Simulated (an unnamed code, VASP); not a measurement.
# Mo2N in two plane-wave programs, part 2 of 2

Aim: how closely do two programs agree when they are given the same cell, functional and k mesh? The cell is taken from a series of runs on this material, whose earlier steps may have relaxed, scaled, displaced or heated it; both programs get it as it stands.

VASP 6.6.1 and the unnamed code.

So far: The starting structure; VASP: zone-centre phonons, PBE.

## (3) the unnamed code: zone-centre phonons, PBE

Level of this step: the unnamed code beside VASP: Kohn-Sham DFT, plane waves, PBE (unnamed code).

The unnamed code runs on its PAW soft_1 files.

The same cell, functional, mesh and smearing now go to the unnamed code, which takes its cutoff from its data sets.

The input, input.yaml:

```yaml
crystal:
  lattice:
    - [2.857168351, 0.0, 0.0]
    - [-1.4285841755, 2.4258631126, 0.0]
    - [0.0, 0.0, 28.6]
  atoms:
    - { symbol: "N", position: [0.0, 0.0, 0.3496503497] }
    - { symbol: Mo, position: [0.33638993, 0.67277986, 0.3971241927] }
    - { symbol: Mo, position: [0.66361007, 0.32722014, 0.3021765067] }
  periodic: [true, true, false]
kpoints:
  mp_grid: { grid: [18, 18, 1] }
hamiltonian:
  xc: pbe
  pseudopotentials: { kind: paw, paw: { folder: soft_1 } }
scf:
  occupations: { method: methfessel_paxton, width: 0.2 }
output:
  eigenvalues: true
phonons:
  method: dfpt
```

Command:

```bash
dft run input.yaml --threads 4 --pin off --max-ram 16384MiB --backend cpu --events-out ev --progress --plain --runs-dir out
```

Numbers of over 12 decimals in the logs are rounded to 6 here.

What it wrote:

```text
Warning: crystal.symmetry: narrowed to the stabiliser of the run's FFT grids — unitary ops 4 → 2. A phonons.method: dfpt run fills in the rows of the dynamical matrix that it does not solve by its symmetry operations, which is exact only for operations that map its FFT grids onto themselves: filled in by any other, the frequencies could depend on the order in which like atoms are typed, or, by more than the grids' own error, on where the crystal sits among the grids' points. Excluded: 2 operations. The run can therefore solve more perturbations, solve them on more k-points, or both, and cost more. [rest of the remark cut]
Engine: dft, aarch64-unknown-linux-gnu
Pseudopotentials: kind: paw
Pseudopotential: N, paw, valence charge 5, recommended cutoff 420 eV (normal), soft_1/N.paw
Pseudopotential: Mo, paw, valence charge 14, recommended cutoff 420 eV (normal), soft_1/Mo.paw
Functional definition: PBE
  parameter kappa = 0.804
  parameter beta = 0.066725
  exchange = pbe_x(kappa = kappa, mu = beta*pi^2/3)
  correlation = pbe_c(beta = beta)
Crystal: 3 atoms, lattice volume = 198.229 Å³
Basis set: ecut = 420 eV, 3911 PW (Γ), exchange–correlation on 40×40×384 points (8 copies of the dense FFT grid, shifted against one another)
Bands: 21, of which v1, the nominal top of the filled ones, is band 17 counted from 1 (16 counted from 0)
Symmetry: 4 space group operations
k-points: 91 of 324 (irreducible under 2 space group operations, time reversal used)
Non-local potential: N, projectors of the file, l = 0: 2, l = 1: 2, l = 2: 1
Non-local potential: Mo, projectors of the file, l = 0: 3, l = 1: 2, l = 2: 2, l = 3: 1
PAW form: soft (Blöchl's): semilocal exchange-correlation on the pseudo side does not see the compensation charge
PAW one-centre angular grid: N, 110 points (default); XC on 64 Gauss nodes
PAW one-centre angular grid: Mo, 590 points (default); XC on 64 Gauss nodes
Initial density: superposition of atomic densities (neutral atoms: chi_scale 0, normalization atom)
Initial wavefunctions: pseudopotential atomic-orbital guess
Functional: x = pbe(κ = 0.804, μ = 0.219515), c = pbe(β = 0.066725)
SCF iter   1: F=—  HF=-10297.623157 eV  |F-HF|=—  |Δ(HF+E_count)|=         —  Δρ=7.65e-2  dr2=1.59e1  ethr=3.10e-3  ⟨swp⟩=12.4  Hψ=34120  notcnv=0
automatic band count: the SCF goes on with 25 bands, as 21 were too few: they end inside the smearing window of the response
preconditioner: auto → LDOS  [metal: Δε(μ)=0.011 eV  Ē_g=9.832 eV  σ=0.200 eV  W_gap=0.05  n_scr=18 (ndim 8)  ℏωp=10.9 eV  f_vac=0.734  D(μ)=2.17/eV (n_scr^D=12)  β→1.0]
SCF iter   2: F=—  HF=-10294.904850 eV  |F-HF|=—  |Δ(HF+E_count)|=    2.72e0  S|Δr|=    0.00e0  Δρ=5.16e-2  dr2=5.14e0  ethr=3.10e-3  ⟨swp⟩=5.2  Hψ=7932  notcnv=0  defer=163
SCF iter   3: F=—  HF=-10293.914822 eV  |F-HF|=—  |Δ(HF+E_count)|=   9.90e-1  S|Δr|=    0.00e0  Δρ=7.71e-3  dr2=1.56e-1  ethr=3.10e-3  ⟨swp⟩=3.6  Hψ=6358  notcnv=0  defer=149
SCF iter   4: F=—  HF=-10293.889582 eV  |F-HF|=—  |Δ(HF+E_count)|=   2.52e-2  S|Δr|=    0.00e0  Δρ=1.55e-3  dr2=3.43e-3  ethr=4.71e-4  ⟨swp⟩=3.7  Hψ=5578  notcnv=0  defer=157
SCF iter   5: F=—  HF=-10293.889007 eV  |F-HF|=—  |Δ(HF+E_count)|=   5.75e-4  S|Δr|=    0.00e0  Δρ=4.14e-4  dr2=3.21e-4  ethr=1.04e-5  ⟨swp⟩=4.4  Hψ=5456  notcnv=0  defer=157
SCF iter   6: F=—  HF=-10293.889114 eV  |F-HF|=—  |Δ(HF+E_count)|=   1.07e-4  S|Δr|=    0.00e0  Δρ=1.01e-4  dr2=2.59e-5  ethr=9.74e-7  ⟨swp⟩=3.4  Hψ=4187  notcnv=0  defer=157
SCF iter   7: F=—  HF=-10293.889124 eV  |F-HF|=—  |Δ(HF+E_count)|=   1.00e-5  S|Δr|=    0.00e0  Δρ=1.74e-5  dr2=1.67e-6  ethr=7.85e-8  ⟨swp⟩=3.4  Hψ=4171  notcnv=0  defer=157
SCF iter   8: F=—  HF=-10293.889276 eV  |F-HF|=—  |Δ(HF+E_count)|=   1.52e-4  S|Δr|=    0.00e0  Δρ=9.87e-6  dr2=2.01e-7  ethr=5.07e-9  ⟨swp⟩=3.6  Hψ=4582  notcnv=0  defer=157
SCF iter   9: F=—  HF=-10293.889276 eV  |F-HF|=—  |Δ(HF+E_count)|=  4.18e-10  S|Δr|=    0.00e0  Δρ=2.88e-6  dr2=3.22e-8  ethr=6.10e-10  ⟨swp⟩=3.8  Hψ=4901  notcnv=0  defer=157
SCF iter  10: F=—  HF=-10293.889276 eV  |F-HF|=—  |Δ(HF+E_count)|=   3.81e-8  S|Δr|=    0.00e0  Δρ=8.71e-7  dr2=1.54e-9  ethr=9.75e-11  ⟨swp⟩=3.8  Hψ=4569  notcnv=0  defer=157
SCF iter  11: F=—  HF=-10293.889276 eV  |F-HF|=—  |Δ(HF+E_count)|=   6.04e-9  S|Δr|=    0.00e0  Δρ=1.67e-7  dr2=4.06e-11  ethr=4.68e-12  ⟨swp⟩=4.1  Hψ=5114  notcnv=0  defer=157
SCF iter  12: F=-10293.889276 eV  HF=-10293.889276 eV  |F-HF|=5.46e-11  |Δ(HF+E_count)|=   1.36e-9  S|Δr|=    0.00e0  Δρ=4.57e-8  dr2=3.47e-12  ethr=1.00e-12  ⟨swp⟩=25.5  Hψ=21329  notcnv=0
SCF 1 converged in 12 iterations: F = -10293.889276 eV  dr2 = 3.47e-12
  greatest PAW one-centre occupation: 0.999 electrons in one spin orbital (limit 2), on the Mo atom at site 2 (counted from 0), in its partial waves of l = 0
DFPT response loops at Γ: preconditioner auto → none (partly filled bands, converged f_vac=0.743); β = 0.50; Broyden in place of MSR1
SCF converged after 12 iterations
Stability not checked: this state was not tested for a lower state beside it, because cold or Methfessel-Paxton smearing, or corrected tetrahedra, fill the levels in a way that the test cannot read (fill_not_monotonic; see scf.lower_state_search)
Free energy (F): -10293.889276 eV
Harris-Foulkes:  -10293.889276 eV  (|F-HF|=5.46e-11)
Internal energy: -10293.887160 eV  (E = F + TS)
E sigma→0 (E₀):  -10293.888747 eV
Entropy (-TS):   -0.002116 eV (-0.705 meV/atom)
Fermi energy:    -5.002209 eV
--- Per-component energies (eV) ---
  E_band       = -927.591457
  E_kinetic    = 970.394095
  E_local      = -81604.038057  (includes V_loc(G=0)·N_el)
  E_nonlocal   = 333.052994
  E_hartree    = 40111.610072
  E_xc         = -409.039236
  E_vxc        = -510.986085  (∫ρ·V_xc dr)
  E_paw        = -6551.585743  (= ΣΔE_a)
  E_vpaw       = -339.235597  (= ΣTr[D̂ρ^β])
  E_aug_tail   = 0.000989  (compensation charges beyond the density's cutoff)
  E_ewald      = 36855.717728
  E_smearing   = -0.002116  (= −TS)
  E_closure    = -0.000000  (closes the sum)
  Σ components = -10293.889276   (vs F -10293.889276, Δ=0.00e0)
--- Band table (eV; the first three rows and the last of 91) ---
  k-point 0: bands = [... 13 lower, -6.4526, -6.1094, -6.0537, -5.8908, -5.2302, -4.7457, -4.4109, -4.3610, ... 4 higher]
  k-point 1: bands = [... 13 lower, -6.3666, -6.3518, -6.0225, -5.9483, -5.2955, -4.8531, -4.5060, -4.2211, ... 4 higher]
  k-point 2: bands = [... 13 lower, -6.8687, -6.2637, -6.0544, -5.8750, -5.2119, -4.9533, -4.5845, -4.0183, ... 4 higher]
  k-point 90: bands = [... 13 lower, -6.8489, -6.5731, -6.1688, -4.8814, -3.8353, -3.3816, -2.6147, -2.1148, ... 4 higher]
  ° read free of the cell's end (the report's vacuum.weakly_bound_levels)
--- Phonons (Γ-DFPT): 9 representative perturbations + reference, on 91 of 324 k-points (Σ response iterations 48) ---
  ASR residual: 2.545e-5 → 0.000e0 eV/Å²; symmetrization residual: 6.596e-6 eV/Å²
  The last average, over the group as it would stand without the narrowing to the FFT grids, took up to 1.526e-6 eV/Å² of the zone centre's force constants
  ASR residual per site (eV/Å²): 2.54e-5 2.14e-5 2.05e-5
  Γ frequencies (cm⁻¹): 0.00 0.00 0.00 117.20 124.64 181.68 206.34 232.17 607.50
  non-analytic LO–TO correction: not included (Born effective charges unavailable; polar crystals: no LO–TO splitting at Γ)
```

It took 2.3 min on 4 threads of Arm Neoverse V1, shared host; peak memory 1.2 GiB.

## (4) Side by side

Known differences besides the potentials themselves: the unnamed code cuts the interaction across the vacuum, VASP repeats the sheet with a dipole correction (LDIPOL); the cutoff is 420 eV in the unnamed code and 600 eV in VASP. Total energies have different zeros and are not compared.

Both answers:

```csv
quantity,unnamed code,VASP,difference
frequency 1 of the sorted lists (cm⁻¹),0.0,-588.2,+588.2
```

That frequency is where the two lists differ most. Here are all the zone-centre modes by rising frequency (cm⁻¹; imaginary ones negative). Three are rigid translations and should lie at zero:

```
program                                                         modes
 unnamed      0.0, 0.0, 0.0, 117.2, 124.6, 181.7, 206.3, 232.2, 607.5
   VASP  -588.2, -0.7, -0.5, 118.5, 125.2, 182.2, 210.2, 234.2, 673.7
```

Not compared: the zone-centre modes one by one (VASP has an acoustic mode far from zero). Where the cell holds vacuum, a pressure given here is an average over it and none of the material.

## (5) Outcome

```yaml
difference_in_frequency_1_of_the_sorted_lists_zone_centre_phonons_pbe: 588 cm⁻¹
```

What this shows: The difference in frequency 1 of the sorted lists is 588 cm⁻¹ (zone-centre phonons, PBE). What causes the difference of the zone-centre phonons, PBE pair stays open here. Such differences can come from data sets, numerical settings and the points named under the comparisons, not from the functional's error against experiment.

## Going back: the dipole correction in a response run

The run discussed here is shown in an earlier part, not in this one.

The input of VASP's phonon run of Mo2N at PBE combines linear response (IBRION = 8) with the dipole correction (LDIPOL). VASP doesn't warn of that, but in this version the combination can spoil the modes that move atoms along the normal. The modes show it: a free slab can be moved in any direction at no cost, so three of them must be zero, yet only two lie within 10 cm⁻¹ of zero.

The rerun leaves the dipole correction out. Changes to INCAR:

```diff
-LDIPOL = .TRUE.
-IDIPOL = 3
-DIPOL = 0.5 0.5 0.35
-LVHAR = .TRUE.
-KPAR = 2
+KPAR = 16
```

KPAR shares the k points among the ranks. Before and after:

| run | LDIPOL |
| --- | --- |
| first run | on |
| rerun | off |
| finite displacements | on |

The modes in cm⁻¹, with imaginary ones negative and each column sorted, so that a row need not be the same vibration throughout:

| no. | first run | rerun | finite displacements | unnamed code, unchanged |
| --- | --- | --- | --- | --- |
| 1 | -588.2 | -0.9 | -0.2 | 0.0 |
| 2 | -0.7 | -0.3 | -0.1 | 0.0 |
| 3 | -0.5 | 0.0 | 0.0 | 0.0 |
| 4 | 118.5 | 117.6 | 117.4 | 117.2 |
| 5 | 125.2 | 125.2 | 124.8 | 124.6 |
| 6 | 182.2 | 183.0 | 182.5 | 181.7 |
| 7 | 210.2 | 210.0 | 207.1 | 206.3 |
| 8 | 234.2 | 234.0 | 232.5 | 232.2 |
| 9 | 673.7 | 608.8 | 609.0 | 607.5 |

Finite displacements (IBRION = 6) are an independent check, and do work with the dipole correction. Row by row, the rerun and that check differ by at most 2.9 cm⁻¹. The first run was on 2 MPI ranks of AMD EPYC 7R43 (Zen 3), shared host. The new runs used another build of VASP 6.6.1, on 16 MPI ranks of AMD EPYC (Zen 4) in a virtual machine, shared host.

Row by row, the first run and the rerun differ most at no. 1 (-588.2 against -0.9 cm⁻¹) and no. 9 (673.7 against 608.8 cm⁻¹). Row by row, the rerun and the unnamed code differ by at most 3.7 cm⁻¹. These values supersede the first ones. Other numbers and conclusions above still rest on the first settings, and may be off too.

[Lines on the potential files, build, host, timing and source positions are cut from VASP's logs without a mark.]

[Logs are printed without paths, hosts, clocks, repeated set-up lines and the standing remarks that a program may print on its own settings, such as how far it seeks lower states.]

[Hosts, paths, dates, database ids (printed as entryN), source tags and the programs' standing remarks are cut or masked in the printed files.]

[VASP runs that did not converge can be left out without a line of their own.]
